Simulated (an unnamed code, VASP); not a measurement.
# AlCuTe2: VASP beside the unnamed code, part 2 of 2

Wanted: the spread between two codes on one cell, functional and k mesh. Of the first pair: The structure shown is the start of the unnamed-code relaxation below; VASP solves that cell, so the two are compared at the walk's first step.

VASP 6.6.1 and the unnamed code.

So far: The starting structure; the unnamed code: relaxation, PBE; VASP: single point, PBE, start cell, pair 1.

## (3) VASP: single point, PBE, start cell, pair 1 (continued)

Level of this step: PBE, no spin polarisation; plane waves and PAW (Te, Cu, Al) (VASP).

Numbers of over 12 decimals in the logs are rounded to 6 here.

OUTCAR, selected parts (step 3):

```text
ion  position               nearest neighbor table
   1  0.000  0.000  0.263-   3 2.55   4 2.55   3 2.55   4 2.55
   2  0.500  0.500  0.373-   3 2.55   4 2.55   4 2.55   3 2.55
   3  0.000  0.500  0.318-   1 2.55   1 2.55   2 2.55   2 2.55   4 2.69   4 2.69   4 2.69   4 2.69

  LATTYP: Found a simple tetragonal cell.
 ALAT       =     3.7996380000
 C/A-ratio  =     8.0474474147

 Subroutine GETGRP returns: Found  8 space group operations
 (whereof  4 operations were pure point group operations)

The static configuration has the point symmetry C_2v.
 The point group associated with its full space group is D_2d.

 Found     10 irreducible k-points:

   k-points           NKPTS =     10   k-points in BZ     NKDIM =     10   number of bands    NBANDS=     19

   dimension x,y,z NGX =    28 NGY =   28 NGZ =  240
   dimension x,y,z NGXF=    56 NGYF=   56 NGZF=  480

   ENCUT  =  520.0 eV  38.22 Ry    6.18 a.u.   7.06  7.06 56.85*2*pi/ulx,y,z

   NELECT =      26.0000    total number of electrons

 k-points in reciprocal lattice and weights: Automatic mesh
   0.00000000  0.00000000  0.00000000       0.020
   0.14285714  0.00000000  0.00000000       0.082
   0.28571429  0.00000000  0.00000000       0.082
   0.42857143  0.00000000  0.00000000       0.082
   0.14285714  0.14285714  0.00000000       0.082
   0.28571429  0.14285714  0.00000000       0.163
   0.42857143  0.14285714  0.00000000       0.163
   0.28571429  0.28571429  0.00000000       0.082
   0.42857143  0.28571429  0.00000000       0.163
   0.42857143  0.42857143  0.00000000       0.082

 dipolmoment           0.000000      0.000000      0.000008 electrons x Angstroem

 average (electrostatic) potential at core
       1 -96.2867       2 -96.2867       3 -73.6099       4 -82.9676

 E-fermi :  -0.8981

 k-point     1 :       0.0000    0.0000    0.0000
  band No.  band energies     occupation
    ...
      9      -4.5007      2.00000
     10      -4.5007      2.00000
     11      -3.7851      2.00000
     12      -1.7414      2.00000
     13      -1.7413      2.00000
     14      -0.1636      0.00000
     15       0.3742      0.00000
     16       0.6971      0.00000
     17       1.8718      0.00000
     18       2.1658      0.00000
    ...

 k-point     2 :       0.1429    0.0000    0.0000
  band No.  band energies     occupation
    ...
      9      -4.8555      2.00000
     10      -4.1601      2.00000
     11      -3.7073      2.00000
     12      -2.7274      2.00000
     13      -1.7231      2.00000
     14       0.1865      0.00000
     15       1.0314      0.00000
     16       1.4306      0.00000
     17       1.7594      0.00000
     18       2.4294      0.00000
    ...

 k-point     3 :       0.2857    0.0000    0.0000
  band No.  band energies     occupation
    ...
      9      -4.9615      2.00000
     10      -3.7934      2.00000
     11      -3.6181      2.00000
     12      -3.4898      2.00000
     13      -1.7313      2.00000
     14       0.3048      0.00000
     15       0.6748      0.00000
     16       1.5670      0.00000
     17       2.8085      0.00000
     18       2.9126      0.00000
    ...

  Total        8.3732679      8.3732679      6.4052440      0.0000000      0.0000000      0.0000000
  in kB       30.3893042     30.3893042     23.2467071      0.0000000      0.0000000      0.0000000
  external PRESSURE =      28.0084385 kB  Pullay stress =       0.0000000 kB

  energy-cutoff  :      520.00
  volume of cell :      441.45
      direct lattice vectors                 reciprocal lattice vectors
     3.799638000  0.000000000  0.000000000     0.263182966  0.000000000  0.000000000
     0.000000000  3.799638000  0.000000000     0.000000000  0.263182966  0.000000000
     0.000000000  0.000000000 30.577387000     0.000000000  0.000000000  0.032703906

 POSITION                                       TOTAL-FORCE (eV/Angst)
 -----------------------------------------------------------------------------------
      0.00000      0.00000      8.03164         0.000000      0.000000     -1.892850
      1.89982      1.89982     11.42034         0.000000      0.000000      1.892850
      0.00000      1.89982      9.72599         0.000000      0.000000     -0.000000
      1.89982      0.00000      9.72599         0.000000      0.000000     -0.000000
 -----------------------------------------------------------------------------------
    total drift:                               -0.000000      0.000000      0.000093

  FREE ENERGIE OF THE ION-ELECTRON SYSTEM (eV)
  ---------------------------------------------------
  free  energy   TOTEN  =       -14.2950271440 eV

  energy  without entropy=      -14.2950271019  energy(sigma->0) =      -14.29502712

 vacuum level on the upper side and lower side of the slab         2.332         2.332

 total charge
# of ion       s       p       d       tot
------------------------------------------
    1        1.376   2.094   0.055   3.526
    2        1.376   2.094   0.055   3.526
    3        0.433   0.466   9.237  10.136
    4        0.384   0.405   0.000   0.789
--------------------------------------------------
tot          3.570   5.059   9.348  17.976

[... 3 further parts left out ...]
```

This run has no spin polarisation, so a moment on Cu, if there is one, isn't seen. The gap is read on the k-mesh alone, so it is an upper bound where the band edges lie off the mesh.

## (4) Comparison

Known differences besides the potentials themselves: the unnamed code cuts the interaction across the vacuum, VASP repeats the sheet with a dipole correction (LDIPOL); the data sets hold 54 valence electrons in the unnamed code (on its default PAW (the set named soft_2) files) and 26 in VASP; the cutoff is 420 eV in the unnamed code and 520 eV in VASP. Total energies have different zeros and are not compared.

Forces (eV/Å; atoms numbered as in POSCAR):

| atom | unnamed code x, y, z | VASP x, y, z |
| --- | --- | --- |
| Te1 | 0.000, 0.000, -1.833 | 0.000, 0.000, -1.893 |
| Te2 | 0.000, 0.000, 1.833 | 0.000, 0.000, 1.893 |
| Cu3 | 0.000, 0.000, 0.000 | 0.000, 0.000, 0.000 |
| Al4 | 0.000, 0.000, 0.000 | 0.000, 0.000, 0.000 |

The forces differ by 24 meV/Å r.m.s., which is 3.1 % of the r.m.s. force of 0.773 eV/Å (both taken over all components). Where the cell holds vacuum, a pressure given here is an average over it and none of the material.

## (5) the unnamed code: relaxation, PBE

This run makes the geometry at which the two programs are then compared.

The structure compared here is the end of the unnamed-code relaxation.

This is the run of step 2 again, met here at its other cell.

## (6) VASP: single point, PBE, relaxed cell, pair 2

The same cell, functional, mesh and smearing now go to VASP, with its own data sets.

The input, INCAR:

```
SYSTEM = AlCuTe2
PREC = Accurate
ENCUT = 520
EDIFF = 1E-06
NELM = 120
ISMEAR = -1
SIGMA = 0.05
LREAL = .FALSE.
ALGO = Normal
GGA = PE
NBANDS = 19
LASPH = .TRUE.
LORBIT = 11
LWAVE = .FALSE.
LCHARG = .FALSE.
ISIF = 2
LDIPOL = .TRUE.
IDIPOL = 3
DIPOL = 0.5 0.5 0.318
LVHAR = .TRUE.
GGA_COMPAT = .FALSE.
EFERMI = MIDGAP
NELMDL = -8
KPAR = 2
```

The input, POSCAR:

```
AlCuTe2
1.0
    4.1111420147      0.0000000000      0.0000000000
    0.0000000000      4.1111420147      0.0000000000
    0.0000000000      0.0000000000     30.5773872674
Te Cu Al
2 1 1
Direct
    0.0000000000      0.0000000000      0.2618757158
    0.5000000000      0.5000000000      0.3742800084
    0.0000000000      0.5000000000      0.3180778621
    0.5000000000      0.0000000000      0.3180778621
```

The input, KPOINTS:

```
Automatic mesh
0
Gamma
7 7 1
0 0 0
```

Potentials, in the order of the species: Te, Cu and Al (PBE family, release 64).

Command:

```bash
> mpirun -np 2 vasp_std
```

What it wrote:

```text
[... set-up lines as in an earlier step ...]
 entering main loop
       N       E                     dE             d eps       ncg     rms          rms(c)
DAV:   1     0.176819896846E+03    0.17682E+03   -0.73811E+03   380   0.935E+02
DAV:   2     0.264620805477E+01   -0.17417E+03   -0.16691E+03   500   0.211E+02
DAV:   3    -0.149030262731E+02   -0.17549E+02   -0.17423E+02   520   0.697E+01
DAV:   4    -0.157707737586E+02   -0.86775E+00   -0.86575E+00   564   0.197E+01
[...]
DAV:  27    -0.149622198122E+02   -0.18189E-05   -0.15535E-07   372   0.766E-03    0.235E-03
DAV:  28    -0.149622215456E+02   -0.17334E-05   -0.23071E-07   396   0.155E-02    0.503E-04
DAV:  29    -0.149622221895E+02   -0.64390E-06   -0.42877E-08   346   0.447E-03
   1 F= -.14962222E+02 E0= -.14962219E+02  d E =-.653950E-05
```

Parts of OUTCAR (step 6):

```text
  Total        0.1008524      0.1008524      0.1109861      0.0000000      0.0000000      0.0000000
  in kB        0.3126595      0.3126595      0.3440755      0.0000000      0.0000000      0.0000000
  external PRESSURE =       0.3231315 kB  Pullay stress =       0.0000000 kB

 POSITION                                       TOTAL-FORCE (eV/Angst)
 -----------------------------------------------------------------------------------
      0.00000      0.00000      8.00748         0.000000      0.000000     -0.034755
      2.05557      2.05557     11.44450         0.000000      0.000000      0.034755
      0.00000      2.05557      9.72599         0.000000      0.000000     -0.000000
      2.05557      0.00000      9.72599         0.000000      0.000000     -0.000000
 -----------------------------------------------------------------------------------
    total drift:                                0.000000      0.000000      0.000022

  FREE ENERGIE OF THE ION-ELECTRON SYSTEM (eV)
  ---------------------------------------------------
  free  energy   TOTEN  =       -14.9622221895 eV

  energy  without entropy=      -14.9622156500  energy(sigma->0) =      -14.96221892

[... 1 part as in an earlier step ...]

[... 2 further parts left out ...]
[key lines of the parts left out:]
E-fermi :  -1.9728
```

## (7) Comparison

What differs besides the data sets and the points named for the pairs above, as far as they apply: the data sets hold 54 valence electrons in the unnamed code (on its default PAW (the set named soft_2) files) and 26 in VASP. Total energies have different zeros and are not compared.

Both answers:

| quantity | unnamed code | VASP | difference |
| --- | --- | --- | --- |
| gap on the k mesh (eV) | 0.983 | 0.984 | -0.001 |

The largest component of a force difference here is 34 meV/Å. A gap on the mesh is an upper bound, since the band edges may lie between its points. Where the cell holds vacuum, a pressure given here is an average over it and none of the material.

## (8) Summary of results

```
r.m.s. force difference (single point, PBE, start cell, pair 1)   : 3.1 % of the r.m.s. force
r.m.s. force difference (single point, PBE, relaxed cell, pair 2) : 14 meV/Å
```

The r.m.s. force difference is 14 meV/Å (single point, PBE, relaxed cell, pair 2), beyond the 12 meV/Å picked in this series as the mark of a large difference. The data sets hold unlike numbers of valence electrons (54 in the unnamed code and 26 in VASP), so part of the differences may come from the potentials. What causes the difference of the single point, PBE, start cell, pair 1 pair stays open here. What causes the difference of the single point, PBE, relaxed cell, pair 2 pair stays open here. 1 further pair of this series is not shown here. Such differences can come from data sets, numerical settings and the points named under the comparisons, not from the functional's error against experiment.

[Lines on the potential files, build, host, timing and source positions are cut from VASP's logs without a mark.]

[Logs are printed without paths, hosts, clocks, repeated set-up lines and the standing remarks that a program may print on its own settings, such as how far it seeks lower states.]

[Hosts, paths, dates, database ids (printed as entryN), source tags and the programs' standing remarks are cut or masked in the printed files.]

[VASP runs that did not converge can be left out without a line of their own.]
